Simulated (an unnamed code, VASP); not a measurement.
Ir4Pt in VASP and in the unnamed code

```
Ir Pt
1.0
     2.75648    0.00000    0.00000
    -1.37824    2.38718    0.00000
     0.00000    0.00000   11.20404
Ir Pt
4 1
Direct
  0.33333 0.66667 0.79576
  0.33333 0.66667 0.39980
  0.66667 0.33333 0.20424
  0.66667 0.33333 0.60020
  0.00000 0.00000 0.00000
```

Alike in both runs: task relaxation of cell and atoms; functional PBE; k mesh 12 × 12 × 4; occupations gaussian, width 0.1 eV; no spin polarisation.

```csv
,VASP,unnamed code
version,VASP 6.6.1,unnamed code
potentials or method,"VASP PAW PBE potentials, release 64 (Ir, Pt), cutoff 600 eV","scalar-relativistic, plane waves, PAW"
valence electrons in the cell,46,86
```

```csv
,VASP,unnamed code,unnamed code less VASP
"gap on the k mesh at the Fermi level, each at its own relaxed structure (eV)",none,none,-
relaxed volume (Å³/atom),14.76,14.75,-0.015
relaxed cell length with the largest relative difference (Å),11.209,11.204,-0.0047
```

A gap of «none» marks a metal or a gap that the smearing closes. VASP's potentials hold 46 valence electrons a cell and the unnamed code's 86, so a difference there can come from the potentials and not from the codes.

Spin-orbit coupling is off throughout. Noted on VASP's run: too few bands were computed for a metal, which may touch its energy and stress.

Cost of the runs:

- unnamed code: 8.1 s of wall time on 3 threads of an Intel Xeon Platinum 8488C (Sapphire Rapids), started by `dft run input.yaml --threads 3 --pin off --max-ram 7680MiB --backend cpu --events-out ev --progress --plain --runs-dir out`.

Each time is that of a single run on a shared host, so it is rough. The unnamed code's time covers its whole relaxation, of 2 steps. The unnamed code was a development build.

Follow-up:

The output of the VASP run above holds a warning:

```
Your highest band is occupied at some k-points! Unless you are
performing a calculation for an insulator or semiconductor, without
unoccupied bands, you have included TOO FEW BANDS!! Please increase
the parameter NBANDS in file INCAR to ensure that the highest band
is unoccupied at all k-points. It is always recommended to include
a few unoccupied bands to accelerate the convergence of
molecular-dynamics runs (even for insulators or semiconductors),
since the presence of unoccupied bands improves wavefunction
prediction and helps to suppress 'band-crossings'.
```

With 27 bands the highest one wasn't always empty. A run without an empty band can't tell whether further states should be occupied, and if they should, its results are off.

The run was repeated with this line in the INCAR, and nothing else changed:

```
NBANDS = 38
```

The warning no longer appears.

|  | first run | second run |
| --- | --- | --- |
| relaxed volume per atom (Å³) | 14.76 | 14.76 |
| relaxed length of the third cell vector (Å) | 11.209 | 11.208 |

Here the values hardly move, which could only be known by checking.

Both runs used VASP 6.6.1, the later one in a build with local bug fixes.
